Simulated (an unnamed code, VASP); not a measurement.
# Hf (Hafnium): VASP beside the unnamed code

Wanted: the spread between two codes on one cell, functional and k mesh. The structure shown comes from an earlier run, which isn't shown and may have moved the atoms alone.

Calculated with the unnamed code; plane waves, with VASP 6.6.1 beside it; LDA.

## Step 1: The structure

Symmetry: P6_3/mmc, No. 194, hexagonal system. Conventional cell: a = 3.022 Å, b = 3.022 Å, c = 7.000 Å, α = 90.00°, β = 90.00°, γ = 120.00°. Hf has 6 Hf at 3.02 Å nearest.

## Step 2: unnamed code: elastic constants, LDA, pair 1

The unnamed code runs on its default PAW (the set named soft_2) files.

Elastic constants are differences of stresses under small strains, so they test the stress and the mesh.

File input.yaml:

```yaml
crystal:
  lattice:
    - [3.0216379125, 0.0, 0.0]
    - [-1.5108189562, 2.6168151932, 0.0]
    - [0.0, 0.0, 7.000083058]
  atoms:
    - { symbol: Hf, position: [0.3333333333, 0.6666666667, 0.25] }
    - { symbol: Hf, position: [0.6666666667, 0.3333333333, 0.75] }
kpoints:
  mp_grid: { grid: [1, 1, 1] }
hamiltonian:
  xc: lda
scf:
  occupations: { method: gaussian, width: 0.1 }
output:
  forces: true
  stress: true
  eigenvalues: true
elastic:
  mode: relaxed_ion
  stencil: two_point
```

Launch:

```sh
> dft run input.yaml --threads 4 --pin off --max-ram 8192MiB --backend cpu --events-out ev --progress --plain --runs-dir out
```

Numbers of over 12 decimals in the logs are rounded to 6 here.

Output:

```text
Engine: dft, aarch64-unknown-linux-gnu
Pseudopotentials: kind: paw
Pseudopotential: Hf, paw, valence charge 26, recommended cutoff 420 eV (normal), Hf.paw
Functional definition: SPW92
  exchange = slater_x
  correlation = pw_c
Crystal: 2 atoms, lattice volume = 55.350 Å³
Basis set: ecut = 420 eV, 1055 PW (Γ)
Bands: 32, of which v1, the nominal top of the filled ones, is band 26 counted from 1 (25 counted from 0)
Symmetry: 24 space group operations
Space group: P63/mmc (ITA 194), of the structure as read, at distance tolerance 3.8e-5 Å
k-points: 1
Non-local potential: Hf, projectors of the file, l = 0: 3, l = 1: 2, l = 2: 2, l = 3: 3
PAW form: soft (Blöchl's): semilocal exchange-correlation on the pseudo side does not see the compensation charge
PAW frozen core: Hf, regenerated for the run's functional, and the local potential with it (the file was generated under x = pbe(κ = 0.804, μ = 0.219515), c = pbe(β = 0.066725))
PAW one-centre angular grid: Hf, 590 points (default); XC on 64 Gauss nodes
Initial density: superposition of atomic densities (neutral atoms: chi_scale 0, normalization atom), corrected by the library's trained network
Initial wavefunctions: pseudopotential atomic-orbital guess
Functional: x = slater, c = lda
SCF iter   1: F=—  HF=-30960.988726 eV  |F-HF|=—  |Δ(HF+E_count)|=         —  Δρ=6.05e-2  dr2=1.84e0  ethr=1.77e-3  ⟨swp⟩=5.0  Hψ=103  notcnv=0
preconditioner: auto → Resta (q_TF=auto, 2.700 Å⁻¹)  ε∞=4.8  [insulator: Δε(μ)=2.599 eV  Ē_g=17.767 eV  σ=0.100 eV  W_gap=1.00  n_scr=24 (ndim 8)  ℏωp=34.6 eV  f_vac=0.000  D(μ)=0.00/eV (n_scr^D=0)  ε∞_Penn≈4.8]
SCF iter   2: F=—  HF=-30960.507032 eV  |F-HF|=—  |Δ(HF+E_count)|=   4.82e-1  Δρ=3.69e-2  dr2=8.40e-1  ethr=1.77e-3  ⟨swp⟩=2.0  Hψ=44  notcnv=0  defer=2
SCF iter   3: F=—  HF=-30960.105315 eV  |F-HF|=—  |Δ(HF+E_count)|=   4.02e-1  Δρ=5.22e-3  dr2=2.00e-2  ethr=1.61e-3  ⟨swp⟩=2.0  Hψ=59  notcnv=0  defer=2
SCF iter   4: F=—  HF=-30960.095459 eV  |F-HF|=—  |Δ(HF+E_count)|=   9.86e-3  Δρ=8.17e-4  dr2=3.81e-4  ethr=3.85e-5  ⟨swp⟩=2.0  Hψ=43  notcnv=0  defer=2
SCF iter   5: F=—  HF=-30960.095489 eV  |F-HF|=—  |Δ(HF+E_count)|=   2.99e-5  Δρ=5.11e-4  dr2=9.39e-5  ethr=7.33e-7  ⟨swp⟩=2.0  Hψ=56  notcnv=0  defer=2
SCF iter   6: F=—  HF=-30960.095200 eV  |F-HF|=—  |Δ(HF+E_count)|=   2.89e-4  Δρ=1.29e-4  dr2=5.78e-6  ethr=1.81e-7  ⟨swp⟩=2.0  Hψ=56  notcnv=0  defer=2
SCF iter   7: F=—  HF=-30960.095159 eV  |F-HF|=—  |Δ(HF+E_count)|=   4.08e-5  Δρ=1.49e-5  dr2=8.05e-8  ethr=1.11e-8  ⟨swp⟩=2.0  Hψ=53  notcnv=0  defer=2
SCF iter   8: F=—  HF=-30960.095185 eV  |F-HF|=—  |Δ(HF+E_count)|=   2.56e-5  Δρ=3.92e-6  dr2=5.78e-9  ethr=1.55e-10  ⟨swp⟩=2.0  Hψ=56  notcnv=0  defer=2
SCF iter   9: F=—  HF=-30960.095185 eV  |F-HF|=—  |Δ(HF+E_count)|=   5.33e-9  Δρ=8.97e-7  dr2=3.03e-10  ethr=1.11e-11  ⟨swp⟩=2.0  Hψ=52  notcnv=0  defer=2
SCF iter  10: F=—  HF=-30960.095185 eV  |F-HF|=—  |Δ(HF+E_count)|=  2.40e-10  Δρ=2.37e-7  dr2=2.22e-11  ethr=5.83e-13 (applied; sched 1.00e-12)  ⟨swp⟩=2.0  Hψ=56  notcnv=0  defer=2
[...]
SCF 1 converged in 12 iterations: F = -30960.095185 eV  dr2 = 1.12e-14
  greatest PAW one-centre occupation: 1.000 electrons in one spin orbital (limit 2), on the Hf atom at site 1 (counted from 0), in its partial waves of l = 3
Crystal: 2 atoms, lattice volume = 55.239 Å³
Symmetry: 8 space group operations
Initial density: handed on by an earlier stage of this run
Initial wavefunctions: pseudopotential atomic-orbital guess (no wavefunctions were taken with the density)
[...]
preconditioner: auto → Resta (q_TF=auto, 2.701 Å⁻¹)  ε∞=4.8  [insulator: Δε(μ)=1.003 eV  Ē_g=17.708 eV  σ=0.100 eV  W_gap=1.00  n_scr=24 (ndim 8)  ℏωp=34.6 eV  f_vac=0.000  D(μ)=0.00/eV (n_scr^D=0)  ε∞_Penn≈4.8]
[...]
SCF iter   4: F=—  HF=-30960.095193 eV  |F-HF|=—  |Δ(HF+E_count)|=   3.96e-5  Δρ=1.65e-5  dr2=1.19e-7  ethr=1.12e-8  ⟨swp⟩=3.0  Hψ=56  notcnv=0
SCF iter   5: F=—  HF=-30960.095194 eV  |F-HF|=—  |Δ(HF+E_count)|=   1.06e-6  Δρ=9.66e-6  dr2=3.46e-8  ethr=2.29e-10  ⟨swp⟩=2.0  Hψ=58  notcnv=0
SCF iter   6: F=—  HF=-30960.095194 eV  |F-HF|=—  |Δ(HF+E_count)|=   7.07e-8  Δρ=3.69e-6  dr2=6.06e-9  ethr=6.65e-11  ⟨swp⟩=2.0  Hψ=57  notcnv=0
SCF iter   7: F=—  HF=-30960.095194 eV  |F-HF|=—  |Δ(HF+E_count)|=   8.19e-9  Δρ=1.03e-6  dr2=4.67e-10  ethr=1.16e-11  ⟨swp⟩=2.0  Hψ=58  notcnv=0
SCF iter   8: F=—  HF=-30960.095194 eV  |F-HF|=—  |Δ(HF+E_count)|=  6.44e-10  Δρ=1.65e-7  dr2=1.12e-11  ethr=8.98e-13 (applied; sched 1.00e-12)  ⟨swp⟩=2.0  Hψ=57  notcnv=0
SCF iter   9: F=—  HF=-30960.095194 eV  |F-HF|=—  |Δ(HF+E_count)|=    0.00e0  Δρ=1.90e-8  dr2=1.47e-13  ethr=2.16e-14 (applied; sched 1.00e-12)  ⟨swp⟩=2.0  Hψ=58  notcnv=0
SCF iter  10: F=-30960.095194 eV  HF=-30960.095194 eV  |F-HF|=3.64e-12  |Δ(HF+E_count)|=  3.64e-12  Δρ=2.83e-9  dr2=1.96e-15  ethr=1.00e-12  ⟨swp⟩=4.0  Hψ=114  notcnv=0
SCF 26 converged in 10 iterations: F = -30960.095194 eV  dr2 = 1.96e-15
relax step   1: F+E_penalty+E_count = -30960.09519388 eV  Δ(F+E_penalty+E_count) = +0.000e0 eV  max|allowed force component| = 1.955e-5 eV/Å  Δτ_max = 0.0000 Å  (10 SCF iters, accepted)
iter 1 solved again at ethr=1.00e-12 eV; its pass at ethr=3.10e-3 eV (dr2=8.06e-13 eV) is discarded
SCF iter   1: F=—  HF=-30960.095194 eV  |F-HF|=—  |Δ(HF+E_count)|=         —  Δρ=5.01e-9  dr2=6.42e-15  ethr=1.00e-12  ⟨swp⟩=2.0  Hψ=108  notcnv=0
SCF iter   2: F=-30960.095194 eV  HF=-30960.095194 eV  |F-HF|=3.64e-12  |Δ(HF+E_count)|=  3.64e-12  Δρ=2.50e-9  dr2=1.36e-15  ethr=1.00e-12  ⟨swp⟩=5.0  Hψ=134  notcnv=0
SCF 27 converged in 2 iterations: F = -30960.095194 eV  dr2 = 1.36e-15
2 of the elastic batch's strained cells closed on another state than the unstrained crystal's, so that the constants are between two states. The farthest is the member of strain η1, δ = +2.0e-3: the two states' filled orbitals part by 0.989, averaged over the k-points, and by 0.989 at one (0: one state; 1: an orbital that one fills and the other leaves empty or, under typed occupations or an excitation over a fill by count, two orbitals of unlike fill that trade places); up to 0.900 and 0.900 are taken as one state's
WARN: C11 and the rest of its column (C11 to C61, from strain 11), every constant that the crystal's symmetry builds from them, which can be the whole tensor where fewer than six strains are applied, and every modulus and the stability verdict built on them may be wrong in sign or size. Seen: in the pair of strain-11 cells at ±0.0020; in the cell at +0.0020 the ions' relaxation parts from the harmonic prediction from its forces and displacements by 47104 %; the limit at this strain's size is 2.00 %. Do: rerun the whole batch at denser k-point meshes (`kpoints.mp_grid`) until the constants change by less than you need. [rest of the remark cut]
SCF converged after 12 iterations
Free energy (F): -30960.095185 eV
Harris-Foulkes:  -30960.095185 eV  (|F-HF|=0.00e0)
Internal energy: -30960.095185 eV  (E = F + TS)
E sigma→0 (E₀):  -30960.095185 eV
Fermi energy:    14.858702 eV
--- Per-component energies (eV) ---
  E_band       = -252.204231
  E_kinetic    = 835.191153
  E_local      = -11696.235944  (includes V_loc(G=0)·N_el)
  E_nonlocal   = -2460.320200
  E_hartree    = 5401.118169
  E_xc         = -597.130548
  E_vxc        = -534.207820  (∫ρ·V_xc dr)
  E_paw        = -13382.001785  (= ΣΔE_a)
  E_vpaw       = 2801.132241  (= ΣTr[D̂ρ^β])
  E_aug_tail   = -0.000003  (compensation charges beyond the density's cutoff)
  E_ewald      = -9065.630512
  E_core_change = 4.914485  (= ΣΔE_core)
  E_smearing   = -0.000000  (= −TS)
  E_closure    = -0.000000  (closes the sum)
  Σ components = -30960.095185   (vs F -30960.095185, Δ=0.00e0)
--- Forces (eV/Å), atoms counted from 1 ---
  atom   1  Hf    -0.00000000     0.00000000     0.00000000
  atom   2  Hf     0.00000000    -0.00000000    -0.00000000
  max |Σ_I F_I| component: 6.46e-27 eV/Å
--- Stress (GPa, compression-positive) ---
       -0.000430       0.000000       0.000000
        0.000000      -0.000430       0.000000
        0.000000       0.000000      -0.000196
  P = ⅓ Tr σ = -0.0004 GPa (-0.004 kbar)
--- Band table (eV) ---
  k-point 0: bands = [... 22 lower, 8.3314, 9.5648, 13.8592, 14.3465, 15.3775, 15.3775, 15.4547, 15.4547, ... 2 higher]
--- Elastic constants: 3 strain directions × 2 members + reference (group order 24) ---
  dense FFT box of the reference and of every strained cell: 24×24×48
  strains applied: 11, 33, 23; error gains: componentwise 1.00 (the most a stress slope's error grows in a printed constant), spectral 1.41 (1 for all six strains in a standard setting)
  C = ∂σ_k/∂η_j (tension-positive GPa; Voigt order 11 22 33 23 13 12):
      -572.042   -295.675    -47.038     -0.000     -0.000      0.000
      -295.675   -572.042    -47.038     -0.000     -0.000      0.000
      1469.810   1469.810    330.886     -0.000     -0.000     -0.000
         0.000     -0.000      0.000    -13.147     -0.000      0.000
        -0.000      0.000      0.000     -0.000    -13.147     -0.000
        -0.000      0.000      0.000      0.000      0.000   -138.183
  reference stress σ⁰ (GPa):      0.000      0.000      0.000     -0.000     -0.000     -0.000
  C* (energy form; C + prestress term) asymmetry max|C*_kj − C*_jk| = 1.517e3 GPa — a small one proves nothing (zero by symmetry where the batch's group is 432, −43m or m−3m); a large one is finite-difference/SCF noise where every solve meets its electron count
  moduli (Voigt/Reuss/Hill, GPa): K = 160.11/425.78/292.94   G = -162.25/-29.88/-96.06   E = -323.56   ν = 0.684
  mechanically stable: NO (min eigenvalue of sym C = -1439.44 GPa)
  harmonic check of the ions' relaxations: strain 11: 1 of 1 pair far from harmonic (see the warning)
  the stresses are not corrected for the forces that the relaxations left standing (`elastic.f_tol`)
  strain η (Voigt 11):  stress-route row diagonal C_11 = -572.04 GPa, energy-path curvature d²(F+E_count+ΔE)/dδ²/Ω₀ = -295201.16 GPa
         δ    σ_11 (GPa)             F (eV)   n_scf  n_hpsi   n_pw
    -2.000e-3      -0.5172      -30960.1475729       2     269   1055   relax 8 steps, max|allowed force component| 5.57e-9 eV/Å
     2.000e-3      -2.8054      -30960.4510447       3     388   1071   relax 10 steps, max|allowed force component| 1.04e-8 eV/Å
  strain η (Voigt 33):  stress-route row diagonal C_33 = 330.89 GPa, energy-path curvature d²(F+E_count+ΔE)/dδ²/Ω₀ = 330.52 GPa
         δ    σ_33 (GPa)             F (eV)   n_scf  n_hpsi   n_pw
    -2.000e-3      -0.6660      -30960.0949934       9     633   1055   relax 0 steps, max|allowed force component| 2.26e-26 eV/Å
     2.000e-3       0.6576      -30960.0949187       6     464   1055   relax 0 steps, max|allowed force component| 2.48e-26 eV/Å
  strain η (Voigt 23):  stress-route row diagonal C_44 = -13.15 GPa, energy-path curvature d²(F+E_count+ΔE)/dδ²/Ω₀ = -13.15 GPa
         δ    σ_23 (GPa)             F (eV)   n_scf  n_hpsi   n_pw
    -2.000e-3       0.0263      -30960.0951939       3     376   1055   relax 1 steps, max|allowed force component| 1.95e-5 eV/Å
     2.000e-3      -0.0263      -30960.0951939       2     268   1055   relax 1 steps, max|allowed force component| 1.95e-5 eV/Å
```

The job ended after 4.2 s (4 threads of Arm Neoverse V1, shared host; peak memory 0.29 GiB).

## Going back: too coarse a k mesh for elastic constants

This part doesn't show the input or log of the run discussed here.

The elastic constants of VASP's elastic run of Hf at LDA with ENCUT = 500 and a volume of 27.68 Å³ an atom come from the Γ point alone. They are small differences of stresses, which magnify any error of sampling. VASP doesn't warn of that. The tensor has a negative eigenvalue, which would make the crystal mechanically unstable.

Below, "first run" is VASP's elastic run of Hf at LDA with ENCUT = 500 and a volume of 27.68 Å³ an atom. The reruns have denser meshes. The cell needs mending first: a single point on an 18×18×8 mesh shows a stress of up to 23.3 GPa on it. It is relaxed there (ISIF = 3; on 4 ranks, 2 runs), which takes its volume from 27.68 to 20.84 Å³ an atom, and the series runs on that cell. The relaxation frees the cell's shape and the atoms too, within their symmetry. So the new constants are those of the relaxed structure (space group No. 194), which lies 0.843 eV an atom below the first run's on that mesh, and needn't be the material's lowest. Changes from the first run's INCAR to the rerun's:

```diff
+KPAR = 2
```

The rerun's KPOINTS:

```
Automatic mesh
0
Gamma
24 24 14
0 0 0
```

KPAR sets how the ranks divide the work, and VASP may round the number of bands up to suit it. The runs side by side:

| run | k mesh | volume (Å³/atom) | C11 (GPa) | C12 (GPa) | C13 (GPa) | C44 (GPa) |
| --- | --- | --- | --- | --- | --- | --- |
| first run | 1×1×1 | 27.68 | 500.3 | 215.2 | -44.7 | -15.1 |
| the same again | 1×1×1 | 27.68 | 500.3 | 215.2 | -44.7 | -15.1 |
| test | 12×12×8 | 20.84 | 188.1 | 91.4 | 80.5 | 46.8 |
| test | 16×16×10 | 20.84 | 192.9 | 79.1 | 82.2 | 46.5 |
| test | 20×20×12 | 20.84 | 195.2 | 78.2 | 82.1 | 45.9 |
| rerun | 24×24×14 | 20.84 | 193.0 | 81.6 | 82.2 | 45.7 |

The last three rows agree within 3.5 GPa, so the tabulated values have converged to about that. The first run was on 2 MPI ranks of AMD EPYC 9R45 (Zen 5), shared host. The later ones used another build of VASP 6.6.1, on AMD EPYC (Zen 3 and Zen 4) in virtual machines on shared hosts.

C11 goes from 500.3 to 193.0 GPa, C12 goes from 215.2 to 81.6 GPa, C13 goes from -44.7 to 82.2 GPa and C44 goes from -15.1 to 45.7 GPa. The rerun's tensor is that of a stable crystal, so the instability came from the set-up. The first constants, modes and cell are no properties of Hf. The unnamed code's run of that pair had the same setting and wasn't repeated, so the pair only shows how the two programs differ on such a set-up. The constants that this study has on 9×9×4 are from a coarser mesh than the series needed too, and shouldn't be taken as converged.

(Part 1 of 2 ends here.)

[Lines on the potential files, build, host, timing and source positions are cut from VASP's logs without a mark.]

[Logs are printed without paths, hosts, clocks, repeated set-up lines and the standing remarks that a program may print on its own settings, such as how far it seeks lower states.]

[Hosts, paths, dates, database ids (printed as entryN), source tags and the programs' standing remarks are cut or masked in the printed files.]

[VASP runs that did not converge can be left out without a line of their own.]
